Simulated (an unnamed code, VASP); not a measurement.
## NaPS in VASP and in the unnamed code

INCAR

```
PREC = Accurate
ENCUT = 600
EDIFF = 1E-7
ISMEAR = 0
SIGMA = 0.1
LREAL = F
LASPH = T
NELM = 80
ALGO = Normal
ISIF = 3
LWAVE = F
LCHARG = F
GGA = PE
IBRION = 2
NSW = 90
EDIFFG = -0.04
```

File KPOINTS:

```
Automatic mesh
0
Gamma
  6 6 2
```

File POSCAR:

```
NaPS
1.0
    3.5802382828      0.0000000000      0.0000000000
    0.0000000000      3.5802382828      0.0000000000
    0.0000000000      0.0000000000      9.4095195485
Na P S
2 2 2
Direct
    0.0000000000      0.5000000000      0.0000000000
    0.5000000000      0.0000000000      0.5000000000
    0.0000000000      0.0000000000      0.7500000000
    0.0000000000      0.0000000000      0.2500000000
    0.5000000000      0.5000000000      0.2500000000
    0.5000000000      0.5000000000      0.7500000000
```

Input for the unnamed code:

```yaml
crystal:
  lattice:
    - [3.5802382828, 0.0, 0.0]
    - [0.0, 3.5802382828, 0.0]
    - [0.0, 0.0, 9.4095195485]
  atoms:
    - { symbol: Na, position: [0.0, 0.5, 0.0] }
    - { symbol: Na, position: [0.5, 0.0, 0.5] }
    - { symbol: P, position: [0.0, 0.0, 0.75] }
    - { symbol: P, position: [0.0, 0.0, 0.25] }
    - { symbol: S, position: [0.5, 0.5, 0.25] }
    - { symbol: S, position: [0.5, 0.5, 0.75] }
basis:
  ecutwfc: 420
kpoints:
  mp_grid: { grid: [6, 6, 2] }
hamiltonian:
  xc: pbe
scf:
  occupations: { method: gaussian, width: 0.1 }
  lower_state_search: "off"
output:
  forces: true
  stress: true
  eigenvalues: true
relax:
  adjacent_minimum: "off"
  f_tol: 0.04
  max_steps: 70
  cell: { stress_tol: 0.4 }
```

Alike in both runs: task relaxation of cell and atoms; functional PBE; k mesh 6 × 6 × 2; occupations gaussian, width 0.1 eV; no spin polarisation.

```csv
,VASP,unnamed code
version,VASP 6.6.1,unnamed code
potentials or method,"VASP PAW PBE potentials, release 64 (Na_pv, P, S), cutoff 600 eV","scalar-relativistic, plane waves, PAW"
valence electrons in the cell,36,40
```

|  | VASP | unnamed code | unnamed code less VASP |
| --- | --- | --- | --- |
| gap on the k mesh at the Fermi level, each at its own relaxed structure (eV) | none | none | - |
| relaxed volume (Å³/atom) | 20.14 | 20.18 | +0.040 |
| relaxed cell length with the largest relative difference (Å) | 9.438 | 9.455 | +0.0178 |

A gap of «none» marks a metal or a gap that the smearing closes. VASP's potentials hold 36 valence electrons a cell and the unnamed code's 40, so a difference there can come from the potentials and not from the codes.

Noted on VASP's run: too few bands were computed for a metal, which may touch its energy and stress.

Time and hardware:

|  | VASP | unnamed code |
| --- | --- | --- |
| wall time | not given | 20 s |
| run on | 1 core | 1 thread |
| processor | AMD EPYC 9R45 (Zen 5) | Arm Neoverse N1 |
| launch command | `mpirun -np 1 vasp_std > vasp.out` | `dft run input.yaml --threads 1 --pin off --max-ram 2048MiB --backend cpu --events-out ev --progress --plain --runs-dir out` |

Each time is that of a single run on a host shared with other jobs, which can slow it. The unnamed code's time covers its whole relaxation, of 3 steps. The unnamed code was a development build. These times show the scale of the cost.

Checking the settings:

There is a warning in the output of the VASP run above:

```
Your highest band is occupied at some k-points! Unless you are
performing a calculation for an insulator or semiconductor, without
unoccupied bands, you have included TOO FEW BANDS!! Please increase
the parameter NBANDS in file INCAR to ensure that the highest band
is unoccupied at all k-points. It is always recommended to include
a few unoccupied bands to accelerate the convergence of
molecular-dynamics runs (even for insulators or semiconductors),
since the presence of unoccupied bands improves wavefunction
prediction and helps to suppress 'band-crossings'.
```

With 22 bands the highest one wasn't always empty. A run without an empty band can't tell whether further states should be occupied, and if they should, its results are off.

The run was repeated with this line in the INCAR, all else as before:

```
NBANDS = 31
```

The warning no longer appears.

|  | first run | second run |
| --- | --- | --- |
| relaxed volume per atom (Å³) | 20.14 | 20.14 |
| relaxed length of the third cell vector (Å) | 9.438 | 9.438 |

Here the values hardly move, which could only be known by checking.

Both runs used VASP 6.6.1, the later one in a build with local bug fixes.
